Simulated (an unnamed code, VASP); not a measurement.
# Cross-check of MoS2 (2H-MoS2 bilayer, AA) between VASP and the unnamed code, part 2 of 2

Wanted: the spread between two codes on one cell, functional and k mesh. The cell is taken from a series of runs on this material, whose earlier steps may have relaxed, scaled, displaced or heated it; both programs get it as it stands.

VASP 6.6.1 and the unnamed code.

So far: Set-up; VASP: single point, r2SCAN with D4.

## Step 3: unnamed code: single point, r2SCAN with D4

Level of this step: the unnamed code beside VASP: Kohn-Sham DFT, plane waves, r2SCAN with D4 (unnamed code).

The unnamed code runs on its default PAW (the set named soft_2) files.

The same cell, functional, mesh and smearing now go to the unnamed code, which takes its cutoff from its data sets.

input.yaml

```yaml
crystal:
  lattice:
    - [3.1734490383, 0.0, 0.0]
    - [-1.5867245192, 2.7482874848, 0.0]
    - [0.0, 0.0, 27.9421080056]
  atoms:
    - { symbol: S, position: [0.3333333333, 0.6666666667, 0.3220945248] }
    - { symbol: Mo, position: [0.0, 0.0, 0.3777136784] }
    - { symbol: S, position: [0.3333333333, 0.6666666667, 0.4333167586] }
    - { symbol: S, position: [0.3333333333, 0.6666666667, 0.5666832414] }
    - { symbol: Mo, position: [0.0, 0.0, 0.6222863216] }
    - { symbol: S, position: [0.3333333333, 0.6666666667, 0.6779054752] }
kpoints:
  mp_grid: { grid: [18, 18, 1] }
  band_path:
    path: [[0, 0, 0], [0.5, 0, 0], [0.33333333, 0.33333333, 0], [0, 0, 0]]
    npoints: 16
hamiltonian:
  xc: r2scan
  dispersion: d4
scf:
  occupations: { method: fermi_dirac, width: 0.05 }
  convergence: { dr2_threshold: 1.0e-10 }
efield:
  axis: 3
  dipole_correction: true
  ramp_position: 0.97
  ramp_width: 0.06
  amplitude: 0
output:
  dos: { projected: true, e_range: [-6, 5] }
  bader: true
  write_potential: true
  write_density: true
  volumetric_format: npy
  elf: true
```

On the command line:

```bash
dft run input.yaml --threads 4 --pin off --max-ram 6144MiB --backend cpu --events-out ev --progress --plain --runs-dir out
```

Numbers of over 12 decimals in the logs are rounded to 6 here.

The log of the run:

```text
Engine: dft, aarch64-unknown-linux-gnu
Pseudopotentials: kind: paw
Pseudopotential: S, paw, valence charge 6, recommended cutoff 500 eV (meta_gga), S.paw
Pseudopotential: Mo, paw, valence charge 14, recommended cutoff 500 eV (meta_gga), Mo.paw
Functional definition: r2SCAN
  parameter k0 = 0.174
  parameter k1 = 0.065
  parameter a1 = 4.9479
  exchange = r2scan_x(k0 = k0, k1 = k1, a1 = a1)
  correlation = r2scan_c
Crystal: 6 atoms, lattice volume = 243.698 Å³
Basis set: ecut = 500 eV, 6155 PW (Γ), exchange–correlation on 96×96×864 points (64 copies of the dense FFT grid, shifted against one another)
Bands: 32, of which v1, the nominal top of the filled ones, is band 26 counted from 1 (25 counted from 0)
Symmetry: 6 space group operations
k-points: 37 of 324 (time reversal used)
Non-local potential: S, projectors of the file, l = 0: 2, l = 1: 2, l = 2: 2
Non-local potential: Mo, projectors of the file, l = 0: 3, l = 1: 2, l = 2: 2, l = 3: 1
PAW form: soft (Blöchl's): semilocal exchange-correlation on the pseudo side does not see the compensation charge
PAW frozen core: S, regenerated for the run's functional (the file was generated under x = pbe(κ = 0.804, μ = 0.219515), c = pbe(β = 0.066725))
PAW frozen core: Mo, regenerated for the run's functional (the file was generated under x = pbe(κ = 0.804, μ = 0.219515), c = pbe(β = 0.066725))
PAW one-centre angular grid: S, 302 points (default); XC on 160 Gauss nodes
PAW one-centre angular grid: Mo, 590 points (default); XC on 160 Gauss nodes
Initial density: superposition of atomic densities (neutral atoms: chi_scale 0, normalization atom), corrected by the library's trained network
Initial wavefunctions: pseudopotential atomic-orbital guess
Functional: x = r2scan, c = r2scan; τ floored in thin density (d = 2e-4 eV/Å³)
SCF iter   1: F=—  HF=-13564.887087 eV  |F-HF|=—  |Δ(HF+E_count)|=         —  Δρ=6.41e-3  dr2=1.10e-1  dr2_τ=1.03e-1  ethr=1.77e-3  p=0.000 e·Å  D=1.20e-13 V/Å  ΔV_dip=-0.00 eV  dr2_dipole=1.73e-8  V_vac-E_F(+/−)=5.06/5.06 eV  ⟨swp⟩=9.9  Hψ=6680  notcnv=0
efield: sawtooth ramp at fractional position 0.9700 (set: `efield.ramp_position`, or a place that a band, a saddle search or an elastic batch's reference lends), width 0.0600; the density the first Hamiltonian is built on has a dipole p = 0.000 e·Å; the dipole correction subtracts the counter field D = 1.20e-13 V/Å, which shifts the + side's vacuum level by -0.00 eV against the − side's; the planar-averaged density in the ramp window peaks in size at 1.9e-5 e/Å³
preconditioner: auto → Resta (q_TF=auto, 2.109 Å⁻¹)  ε∞=4.0  [insulator: Δε(μ)=1.546 eV  Ē_g=8.221 eV  σ=0.050 eV  W_gap=1.00  n_scr=18 (ndim 8)  ℏωp=14.3 eV  f_vac=0.531  D(μ)=0.00/eV (n_scr^D=0)  ε∞_Penn≈4.0  vacuum switching on, ρ_ref=4.9e-3 e/Å³]
SCF iter   2: F=—  HF=-13564.973588 eV  |F-HF|=—  |Δ(HF+E_count)|=   8.65e-2  Δρ=3.60e-3  dr2=2.86e-2  dr2_τ=5.88e-3  ethr=2.11e-4  p=0.000 e·Å  D=2.14e-5 V/Å  ΔV_dip=-0.00 eV  dr2_dipole=5.40e-9  V_vac-E_F(+/−)=5.26/5.26 eV  ⟨swp⟩=4.0  Hψ=2931  notcnv=0  defer=14
SCF iter   3: F=—  HF=-13564.974856 eV  |F-HF|=—  |Δ(HF+E_count)|=   1.27e-3  Δρ=2.22e-3  dr2=5.52e-3  dr2_τ=4.93e-4  ethr=5.50e-5  p=0.000 e·Å  D=1.28e-5 V/Å  ΔV_dip=-0.00 eV  dr2_dipole=3.57e-10  V_vac-E_F(+/−)=5.16/5.16 eV  ⟨swp⟩=2.0  Hψ=1699  notcnv=0  defer=14
SCF iter   4: F=—  HF=-13564.978901 eV  |F-HF|=—  |Δ(HF+E_count)|=   4.04e-3  Δρ=6.52e-4  dr2=3.61e-4  dr2_τ=3.00e-5  ethr=1.06e-5  p=0.000 e·Å  D=8.38e-7 V/Å  ΔV_dip=-0.00 eV  dr2_dipole=3.17e-12  V_vac-E_F(+/−)=5.15/5.15 eV  ⟨swp⟩=2.6  Hψ=2114  notcnv=0  defer=14
SCF iter   5: F=—  HF=-13564.979479 eV  |F-HF|=—  |Δ(HF+E_count)|=   5.78e-4  Δρ=1.21e-4  dr2=3.25e-5  dr2_τ=1.50e-6  ethr=6.94e-7  p=-0.000 e·Å  D=-2.04e-6 V/Å  ΔV_dip=0.00 eV  dr2_dipole=1.42e-10  V_vac-E_F(+/−)=5.15/5.15 eV  ⟨swp⟩=2.6  Hψ=2464  notcnv=0  defer=14
SCF iter   6: F=—  HF=-13564.979508 eV  |F-HF|=—  |Δ(HF+E_count)|=   2.84e-5  Δρ=2.62e-5  dr2=2.16e-6  dr2_τ=1.04e-7  ethr=6.25e-8  p=-0.000 e·Å  D=-1.29e-6 V/Å  ΔV_dip=0.00 eV  dr2_dipole=5.83e-12  V_vac-E_F(+/−)=5.14/5.14 eV  ⟨swp⟩=2.7  Hψ=2169  notcnv=0  defer=14
SCF iter   7: F=—  HF=-13564.979694 eV  |F-HF|=—  |Δ(HF+E_count)|=   1.86e-4  Δρ=6.87e-6  dr2=3.44e-7  dr2_τ=1.91e-8  ethr=4.16e-9  p=-0.000 e·Å  D=-3.02e-7 V/Å  ΔV_dip=0.00 eV  dr2_dipole=3.05e-18  V_vac-E_F(+/−)=5.14/5.14 eV  ⟨swp⟩=3.2  Hψ=2190  notcnv=0  defer=14
SCF iter   8: F=—  HF=-13564.979694 eV  |F-HF|=—  |Δ(HF+E_count)|=   7.20e-7  Δρ=2.47e-6  dr2=6.15e-8  dr2_τ=1.13e-9  ethr=6.61e-10  p=-0.000 e·Å  D=-4.03e-7 V/Å  ΔV_dip=0.00 eV  dr2_dipole=8.19e-12  V_vac-E_F(+/−)=5.14/5.14 eV  ⟨swp⟩=2.4  Hψ=2000  notcnv=0  defer=14
SCF iter   9: F=—  HF=-13564.979695 eV  |F-HF|=—  |Δ(HF+E_count)|=   1.03e-7  Δρ=6.52e-7  dr2=2.91e-9  dr2_τ=1.48e-10  ethr=1.18e-10  p=0.000 e·Å  D=7.88e-7 V/Å  ΔV_dip=-0.00 eV  dr2_dipole=7.26e-11  V_vac-E_F(+/−)=5.14/5.14 eV  ⟨swp⟩=2.2  Hψ=1854  notcnv=0  defer=14
SCF iter  10: F=—  HF=-13564.979695 eV  |F-HF|=—  |Δ(HF+E_count)|=   3.93e-9  Δρ=6.52e-7  dr2=3.34e-9  dr2_τ=1.75e-10  ethr=5.59e-12  p=-0.000 e·Å  D=-2.04e-6 V/Å  ΔV_dip=0.00 eV  dr2_dipole=4.49e-10  V_vac-E_F(+/−)=5.14/5.14 eV  ⟨swp⟩=3.5  Hψ=2668  notcnv=0  defer=14
SCF iter  11: F=—  HF=-13564.979695 eV  |F-HF|=—  |Δ(HF+E_count)|=  3.31e-10  Δρ=1.79e-7  dr2=2.15e-10  dr2_τ=1.22e-11  ethr=5.59e-12  p=0.000 e·Å  D=4.88e-7 V/Å  ΔV_dip=-0.00 eV  dr2_dipole=2.38e-11  V_vac-E_F(+/−)=5.14/5.14 eV  ⟨swp⟩=2.0  Hψ=1559  notcnv=0  defer=14
SCF iter  12: F=-13564.979695 eV  HF=-13564.979695 eV  |F-HF|=1.82e-12  |Δ(HF+E_count)|=  2.40e-10  Δρ=5.19e-8  dr2=1.64e-11  dr2_τ=7.88e-13  ethr=1.00e-12  p=0.000 e·Å  D=8.26e-8 V/Å  ΔV_dip=-0.00 eV  dr2_dipole=1.28e-12  V_vac-E_F(+/−)=5.14/5.14 eV  ⟨swp⟩=4.4  Hψ=2638  notcnv=0
SCF 1 converged in 12 iterations: F = -13564.979695 eV  dr2 = 1.64e-11
  greatest PAW one-centre occupation: 0.996 electrons in one spin orbital (limit 2), on the Mo atom at site 4 (counted from 0), in its partial waves of l = 0
NSCF: frozen V_eff on 49 k-points
efield: sawtooth ramp at fractional position 0.9700 (kept from the solve that this one continues, or follows in the run), width 0.0600; the density the first Hamiltonian is built on has a dipole p = 0.000 e·Å; the dipole correction subtracts the counter field D = 8.26e-8 V/Å, which shifts the + side's vacuum level by -0.00 eV against the − side's; the planar-averaged density in the ramp window peaks in size at 2.2e-6 e/Å³
WARN: The output density's exchange-correlation potential varies sharply where the density is thin. Do not read a vacuum level from v_tot or v_xc, or from such a field of the output density. On a cell that repeats whose density bears no net charge and no dipole along the vacuum's axis use v_es (v_loc + v_h of the components); under efield.dipole_correction with no amplitude use v_es + v_field, which holds any externa [...]
SCF converged after 12 iterations
Free energy (F): -13564.979695 eV
Harris-Foulkes:  -13564.979695 eV  (|F-HF|=1.82e-12)
Internal energy: -13564.979695 eV  (E = F + TS)
E sigma→0 (E₀):  -13564.979695 eV
Entropy (-TS):   -0.000000 eV (-0.000 meV/atom)
Fermi energy:    2.004729 eV
Dipole field:    D = -0.000001 V/Å  (p = -0.000002 e·Å, saw-weighted, corrected)
Work function:   Φ+ = 5.1405 eV   Φ− = 5.1404 eV
Levels:          The Fermi level and band energies are counted from a zero that moves with the ramp; work functions are not
--- Per-component energies (eV) ---
  E_band       = -824.113909
  E_kinetic    = 1309.390167
  E_local      = -44464.207452  (includes V_loc(G=0)·N_el)
  E_nonlocal   = 396.850970
  E_hartree    = 21541.167731
  E_xc         = -724.999762
  E_vxc        = -892.032281  (∫ρ·V_xc dr)
  E_paw        = -8871.671613  (= ΣΔE_a)
  E_vpaw       = -308.288503  (= ΣTr[D̂ρ^β])
  E_aug_tail   = 0.000017  (compensation charges beyond the density's cutoff)
  E_vtau       = 51.838192  (kinetic-family band-sum trace: ∫τ·v_τ [+ j·A + Jᵃ·Aᵃ] dr)
  E_efield     = 0.000000  (sawtooth field / dipole correction)
  E_vefield    = 0.000000  (∫n·V_field dr)
  E_ewald      = 17250.106099
  E_disp       = -0.734378  (pairwise vdW)
  E_core_change = -0.881474  (= ΣΔE_core)
  E_smearing   = -0.000000  (= −TS)
  E_closure    = 0.000000  (closes the sum)
  Σ components = -13564.979695   (vs F -13564.979695, Δ=0.00e0)
--- Band table (eV; the first three rows and the last of 37) ---
  k-point 0: bands = [... 22 lower, -0.6467, -0.6068, 0.8665, 1.2592, 3.9462, 3.9462, 3.9692, 3.9692, ... 2 higher]
  k-point 1: bands = [... 22 lower, -0.5097, -0.2591, 0.8523, 1.2234, 3.8784, 3.9117, 4.0321, 4.0544, ... 2 higher]
  k-point 2: bands = [... 22 lower, -0.3517, -0.0338, 0.7890, 1.0967, 3.6921, 3.7930, 3.7958, 3.9034, ... 2 higher]
  k-point 36: bands = [... 22 lower, -1.4309, -1.1468, 0.9487, 0.9746, 2.7610, 2.7641, 4.1726, 4.3940, ... 2 higher]
--- Bader charges: 6 sites ---
  site symbol  charge [e]  shift [e]
     0      S     -0.6584     0.0009
     1     Mo      1.3169     0.0017
     2      S     -0.6585     0.0009
     3      S     -0.6585     0.0009
     4     Mo      1.3169     0.0017
     5      S     -0.6584     0.0009
  estimated error of the sums over rays = 3.6e-4 e
```

Elapsed: 73 s, on 4 threads of Arm Neoverse N1, shared host; peak memory 1.1 GiB.

In the SCF lines HF is the Harris–Foulkes energy and dr2 the Hartree energy of the density residual, in eV; the loop may stop once dr2 is under the threshold and the program's other checks hold. Hψ counts applications of the Hamiltonian.

## Step 4: Comparison

Known differences besides the potentials themselves: VASP keeps PBE cores, the unnamed code makes them for the functional; the cutoff is 500 eV in the unnamed code and 440 eV in VASP. Total energies have different zeros and are not compared.

The two programs side by side:

```csv
quantity,unnamed code,VASP,difference
gap on the k mesh (eV),1.502,1.518,-0.016
```

A gap on the mesh is an upper bound, since the band edges may lie between its points. VASP's last cycles still show a density residual of 4e-03, so its state may not be settled. Where the cell holds vacuum, a pressure given here is an average over it and none of the material.

## Step 5: Outcome

```yaml
difference_in_gap_on_the_k_mesh_single_point_r2scan_with_d4: -0.016 eV
```

What this shows: The difference in gap on the k mesh is -0.016 eV (single point, r2SCAN with D4), within the 0.08 eV picked in this series as the mark of a large difference. VASP runs on this material, other cells and data sets included, that failed, at least at their first try: single point, r2SCAN (not converged). Such differences can come from data sets, numerical settings and the points named under the comparisons, not from the functional's error against experiment.

[Lines on the potential files, build, host, timing and source positions are cut from VASP's logs without a mark.]

[Logs are printed without paths, hosts, clocks, repeated set-up lines and the standing remarks that a program may print on its own settings, such as how far it seeks lower states.]

[Hosts, paths, dates, database ids (printed as entryN), source tags and the programs' standing remarks are cut or masked in the printed files.]

[VASP runs that did not converge can be left out without a line of their own.]
